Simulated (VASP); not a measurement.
# ZrSeS (P3m1) in VASP: settings compared

The runs below take ZrSeS through G0W0 quasiparticle levels, band structure, with PBE, PBE0, PBE-EpsX.

All numbers are computed with VASP 6.6.1; they aren't measurements. Logs are shortened: lines on timing, memory, paths and dates and some standing lists are left out, and cuts for length are marked.

### Step 1. Starting point

It takes space group P3m1 (No. 156, trigonal). The conventional cell has a = 3.750 Å, b = 3.750 Å, c = 6.235 Å, α = 90.00°, β = 90.00°, γ = 120.00°. Zr (site symmetry 3m) is surrounded by 3 S at 2.57 Å and 3 Se at 2.70 Å. Se (site symmetry 3m) has 3 Zr at 2.70 Å as nearest neighbours. S (site symmetry 3m) has 3 Zr at 2.57 Å as nearest neighbours.

The cell comes from a database or a generator and needn't be the stable form of this composition.

### Step 2. G0W0 quasiparticle levels, PBE

Contents of POSCAR:

```
ZrSeS
1.0
    3.7500238339      0.0000000000      0.0000000000
   -1.8750119169      3.2476159049      0.0000000000
    0.0000000000      0.0000000000      6.2348208942
Zr Se S
1 1 1
Direct
    0.0000000000      0.0000000000      0.0125095500
    0.6666666667      0.3333333333      0.7533784300
    0.3333333333      0.6666666667      0.2341120300
```

Contents of INCAR.step1:

```
SYSTEM = ZrSeS
  PREC = Accurate
  ENCUT = 450
  EDIFF = 1E-8
  ISMEAR = 0
  SIGMA = 0.01
  LREAL = .FALSE.
  LASPH = .TRUE.
  NELM = 100
  ALGO = Normal
  LWAVE = .TRUE.
  LCHARG = .FALSE.
  GGA = PE
```

Contents of INCAR.step2:

```
SYSTEM = ZrSeS
  PREC = Accurate
  ENCUT = 450
  EDIFF = 1E-8
  ISMEAR = 0
  SIGMA = 0.01
  LREAL = .FALSE.
  LASPH = .TRUE.
  NELM = 1
  ALGO = Exact
  LWAVE = .TRUE.
  LCHARG = .FALSE.
  GGA = PE
  NBANDS = 328
  LOPTICS = .TRUE.
  ISTART = 1
```

Contents of INCAR.step3:

```
SYSTEM = ZrSeS
  PREC = Accurate
  ENCUT = 450
  EDIFF = 1E-8
  ISMEAR = 0
  SIGMA = 0.01
  LREAL = .FALSE.
  LASPH = .TRUE.
  ALGO = EVGW0
  LWAVE = .FALSE.
  LCHARG = .FALSE.
  GGA = PE
  NELMGW = 1
  NBANDS = 328
  ENCUTGW = 150
  NOMEGA = 50
  PRECFOCK = Fast
  ISTART = 1
  NBANDSGW = 20
```

Contents of KPOINTS:

```
Automatic mesh
0
G
  4 4 2
  0 0 0
```

Potentials or basis: VASP PAW PBE potentials, release 64 (Zr_sv_GW, Se_GW, S_GW).

Run with:

```sh
$ cat potpaw_PBE.64/Zr_sv_GW/POTCAR potpaw_PBE.64/Se_GW/POTCAR potpaw_PBE.64/S_GW/POTCAR > POTCAR
$ cp INCAR.step1 INCAR
$ mpirun -np 1 vasp_std > vasp.out
$ cp INCAR.step2 INCAR
$ mpirun -np 1 vasp_std > vasp.out
$ cp INCAR.step3 INCAR
$ mpirun -np 1 vasp_std > vasp.out
```

OUTCAR:

```text
SYSTEM = ZrSeS
   PREC = Accurate
   ENCUT = 450
   EDIFF = 1E-8
   ISMEAR = 0
   LREAL = .FALSE.
   LASPH = .TRUE.
   GGA = PE
   NELMGW = 1
   ENCUTGW = 150
   PRECFOCK = Fast
   ISTART = 1

 ion  position               nearest neighbor table
   1  0.000  0.000  0.013-   2 2.70   2 2.70   2 2.70
   2  0.667  0.333  0.753-   1 2.70   1 2.70   1 2.70
   3  0.333  0.667  0.234-

  LATTYP: Found a hexagonal cell.
 ALAT       =     3.7500238339
 C/A-ratio  =     1.6626083381

  Lattice vectors:

 A1 = (   3.7500238339,   0.0000000000,   0.0000000000)
 A2 = (  -1.8750119169,   3.2476159049,   0.0000000000)
 A3 = (   0.0000000000,   0.0000000000,   6.2348208942)

Analysis of symmetry for initial positions (statically):
=====================================================================
 Subroutine PRICEL returns:
 Original cell was already a primitive cell.

 Routine SETGRP: Setting up the symmetry group for a
 hexagonal supercell.

 Subroutine GETGRP returns: Found  6 space group operations
 (whereof  6 operations were pure point group operations)
 out of a pool of 24 trial point group operations.

The static configuration has the point symmetry C_3v.

Analysis of symmetry for dynamics (positions and initial velocities):
=====================================================================
 Subroutine PRICEL returns:
 Original cell was already a primitive cell.

 Routine SETGRP: Setting up the symmetry group for a
 hexagonal supercell.

 Subroutine GETGRP returns: Found  6 space group operations
 (whereof  6 operations were pure point group operations)
 out of a pool of 24 trial point group operations.

The dynamic configuration has the point symmetry C_3v.

 Subroutine INISYM returns: Found  6 space group operations
 (whereof  6 operations are pure point group operations),
 and found     1 'primitive' translations

----------------------------------------------------------------------------------------

                                     Primitive cell

  volume of cell :      75.9316

  direct lattice vectors                    reciprocal lattice vectors
[... 38 lines left out ...]

 Subroutine IBZKPT returns following result:
 ===========================================

 Found      8 irreducible k-points:

 Following reciprocal coordinates:
            Coordinates               Weight
  0.000000  0.000000  0.000000      1.000000
  0.250000 -0.000000  0.000000      6.000000
  0.500000 -0.000000  0.000000      3.000000
  0.250000  0.250000  0.000000      6.000000
  0.000000  0.000000  0.500000      1.000000
  0.250000 -0.000000  0.500000      6.000000
  0.500000 -0.000000  0.500000      3.000000
  0.250000  0.250000  0.500000      6.000000
   k-points           NKPTS =      8   k-points in BZ     NKDIM =     32   number of bands    NBANDS=    328
   number of dos      NEDOS =    301   number of ions     NIONS =      3
   total plane-waves  NPLWV =  37632
   dimension x,y,z NGX =    28 NGY =   28 NGZ =   48
   dimension x,y,z NGXF=    56 NGYF=   56 NGZF=   96
   ions per type =               1   1   1
   NGX,Y,Z   is equivalent  to a cutoff of  12.41, 12.41, 12.80 a.u.
   NGXF,Y,Z  is equivalent  to a cutoff of  24.83, 24.83, 25.60 a.u.
 SYSTEM =  ZrSeS
   PREC   = accura    normal or accurate (medium, high low for compatibility)
   ISTART =      1    job   : 0-new  1-cont  2-samecut
   ICHARG =      0    charge: 1-file 2-atom 10-const
   ISPIN  =      1    spin polarized calculation?
   LNONCOLLINEAR =      F non collinear calculations
   LSORBIT =      F    spin-orbit coupling
   LASPH  =      T    aspherical Exc in radial PAW
   ENCUT  =  450.0 eV  33.07 Ry    5.75 a.u.   6.49  6.49 10.78*2*pi/ulx,y,z
   NELM   =     60;   NELMIN=  2; NELMDL=  0     # of ELM steps
   EDIFF  = 0.1E-07   stopping-criterion for ELM
   LREAL  =      F    real-space projection
   EDIFFG = 0.1E-06   stopping-criterion for IOM
   NSW    =      0    number of steps for IOM
   IBRION =     -1    ionic relax: 0-MD 1-quasi-New 2-CG
   NFREE  =      0    steps in history (QN), initial steepest desc. (CG)
   ISIF   =      0    stress and relaxation
   ISYM   =      3    0-nonsym 1-usesym 2-fastsym
   POTIM  = 0.5000    time-step for ionic-motion
   TEBEG  =    0.0;   TEEND  =   0.0 temperature during run
   PSTRESS=    0.0 pullay stress
   NELECT =      24.0000    total number of electrons
   NUPDOWN=      -1.0000    fix difference up-down
   EMIN   =  10.00;   EMAX   =-10.00  energy-range for DOS
   EFERMI =   0.00;   METHOD = LEGACY
   ISMEAR =     0;   SIGMA  =   0.01  broadening in eV -4-tet -1-fermi 0-gaus
   EFERMI_NEDOS =   21; number of points for ismear=-14 and -15
   IALGO  =     38    algorithm
   IMIX   =      4    mixing-type and parameters
     AMIX     =   0.40;   BMIX     =  1.00
     AMIX_MAG =   1.60;   BMIX_MAG =  1.00
  volume/ion in A,a.u.               =      25.31       170.80
  Fermi-wavevector in a.u.,A,eV,Ry     =   1.115161  2.107349 16.919997  1.243585
  Thomas-Fermi vector in A             =   2.251763
   LORBIT       =      0    0 simple, 1 ext, 2 COOP (PROOUT), +10 PAW based schemes
   GGA     = PE    functional components
   LHFCALC =     T    Hartree Fock is set to
   PRECFOCK=fast      Normal, Fast or Accurate (Low or Medium for compatibility)
   ENCUT4O =  -1.0   cutoff for four orbital integrals eV
   NKREDX  =     1    reduce k-point grid by
   NKREDY  =     1    reduce k-point grid by
   NKREDZ  =     1    reduce k-point grid by
   AEXX    =    1.0000 exact exchange contribution
   HFSCREEN=    0.0000 screening length (either q_TF or 0.3 A-1)
   HFSCREENC=   0.0000 screening length for correlation (either q_TF or 0.3 A-1)
   ENCUTFOCK=  -1.0 apply spherical cutoff to Coloumb kernel
   IVDW    =     0    specifies the selected vdW correction
   LEPSILON=     F    determine dielectric tensor
   LRPA    =     F    only Hartree local field effects (RPA)
   LRPAFORCE           =     F    calculate RPA forces
   ENCUTGW             = 150.0    cutoff for response function in eV
   ENCUTGWSOFT         = 120.0    soft cutoff for Coulomb kernel in GW response function in eV
   ENCUTLF             =  -1.0    cutoff for local field effects
   NELMGW              =     1    number of iterations in solving QP/BSE equation
   NELMHF              =     1    number of iterations in the inner HF iteration
   NKREDLFX            =     1    NKREDLFY  =   1   NKREDLFZ  =   1
 non-spin polarized calculation
 Gauss-broadening in eV      SIGMA  =   0.01
  energy-cutoff  :      450.00
  volume of cell :       75.93
 maximum number of plane-waves:      1677
 NGX is ok and might be reduce to    28
  NGX = 14; NGY = 14; NGZ = 24
   NGX = 13   NGY = 13   NGZ = 21
 maximum number of plane-waves:       324

 QP shifts <psi_nk| G(iteration)W_0 |psi_nk>: iteration 1
 for sc-GW calculations column KS-energies equals QP-energies in previous step
 and V_xc(KS)=  KS-energies - (<T + V_ion + V_H > + <T+V_H+V_ion>^1  + <V_x>^1)

 k-point   1 :       0.0000    0.0000    0.0000
  band No.  KS-energies  QP-energies   sigma(KS)   V_xc(KS)     V^pw_x(r,r')   Z            occupation Imag(sigma)

      1     -45.3541     -45.9018     -21.6111     -20.6804     -34.2527       0.5885       2.0000       1.6619
      2     -23.4101     -24.2452     -20.5952     -19.3260     -27.5317       0.6580       2.0000       0.9489
      3     -23.2748     -24.1217     -20.7552     -19.4813     -27.5804       0.6648       2.0000       0.8267
      4     -23.2748     -24.1217     -20.7552     -19.4813     -27.5804       0.6648       2.0000       0.8267
      5      -8.8876      -9.4736     -13.7591     -12.8790     -20.6113       0.6658       2.0000       1.6110
      6      -7.6389      -8.2461     -14.4671     -13.5582     -20.6881       0.6681       2.0000       1.3109
[... 167 lines left out ...]
      6      -7.6756      -8.2704     -14.1097     -13.2257     -20.1177       0.6729       2.0000       1.3036
[... 12 lines left out ...]
     19      11.7929      12.0365     -10.0177     -10.3317      -5.0002       0.7761       0.0000      -0.4751
     20      12.5283      12.7833      -9.7088     -10.0357      -4.6628       0.7799       0.0000      -0.4740
```

OUTCAR.step1:

```text
SYSTEM = ZrSeS
   PREC = Accurate
   ENCUT = 450
   EDIFF = 1E-8
   ISMEAR = 0
   LREAL = .FALSE.
[... 360 lines left out ...]
      0.00000      0.00000      0.07799         0.000000      0.000000      0.065993
      1.87501      1.08254      4.69718        -0.000000     -0.000000     -0.080827
     -0.00000      2.16508      1.45965        -0.000000      0.000000      0.014833
 -----------------------------------------------------------------------------------
    total drift:                               -0.000000      0.000000      0.000214

  FREE ENERGIE OF THE ION-ELECTRON SYSTEM (eV)
  ---------------------------------------------------
  free  energy   TOTEN  =       -22.1665833913 eV

  energy  without entropy=      -22.1665833913  energy(sigma->0) =      -22.16658339
```

OUTCAR.step2:

```text
SYSTEM = ZrSeS
   PREC = Accurate
   ENCUT = 450
   EDIFF = 1E-8
   ISMEAR = 0
[... 760 lines left out ...]
     0.00000    25.29523    25.29523     9.09310     0.00000     0.00000    -0.00000
     2.28470   -23.66162   -23.66162     4.45764    -0.00000     0.00000     0.00000
     4.56939     8.64938     8.64938     6.80565     0.00000    -0.00000     0.00000
     6.85409    -1.64119    -1.64119     2.01409    -0.00000    -0.00000    -0.00000
     9.13879    -0.91239    -0.91239    -1.08054    -0.00000     0.00000     0.00000
    11.42348    -0.10899    -0.10899     0.89306    -0.00000     0.00000     0.00000
[... 92 lines left out ...]
   223.90030     0.99089     0.99089     0.99137    -0.00000    -0.00000    -0.00000
   226.18499     0.99108     0.99108     0.99155    -0.00000    -0.00000    -0.00000
```

Run time: 14 min. Hardware: 1 thread of Intel Xeon Platinum 8375C at 2.90GHz (Ice Lake), shared host; peak memory 0.82 GiB.

What came out:

- Band gap on the k mesh, mean-field level: 0.64 eV, indirect (least direct gap 1.22 eV)
- Quasiparticle gap: 1.64 eV
- Least direct quasiparticle gap: 2.36 eV

Caveat: the k mesh is coarse (spacing up to 0.50 Å⁻¹), so the values aren't converged; screening cutoff and mesh are small and nothing is extrapolated, so the quasiparticle values aren't converged. A k mesh can miss the band edges.

[end of part 1 of 2]

Follow-up:

There is a warning in the output of the VASP run above:

```
Automatic setting of frequency mesh for GW failed. Frequency mesh
properly not suitable for determining QP energies. Consider
increasing number of kpoints.
```

The frequency grid, with NOMEGA = 50 and OMEGAMAX left to VASP, is too coarse for a Kohn–Sham gap of 0.64 eV. By default VASP stretches the grid to reach the deepest valence level, and Zr_sv_GW holds deep semicore states, so few points are left for the transitions near the gap. The warning speaks of k-points, but it appears when OMEGAMAX/NOMEGA is more than about half the Kohn–Sham gap, and a denser frequency grid ends it on the same k mesh.

The run was repeated with these lines in the INCAR, and nothing else changed:

```
NOMEGA = 112
OMEGAMAX = 30
```

The warning no longer appears. A third run, with NOMEGA = 208, tests whether that is enough.

|  | first run | second run | third run |
| --- | --- | --- | --- |
| quasiparticle gap (eV) | 1.64 | 1.47 | 1.43 |
| least direct quasiparticle gap (eV) | 2.36 | 2.18 | 2.13 |

The coarse grid made the gap 0.17 eV wider than the second run's. Refining further moves it by only 0.04 eV, so about 1.43 eV is the value to keep from these settings. The k mesh, the bands and the response cutoff are unchanged, so this says nothing about their convergence.

All runs used VASP 6.6.1, the later ones in a build with local bug fixes that don't change this comparison. The second took 20 min on one core of an Intel Xeon Platinum 8375C, on a shared host.
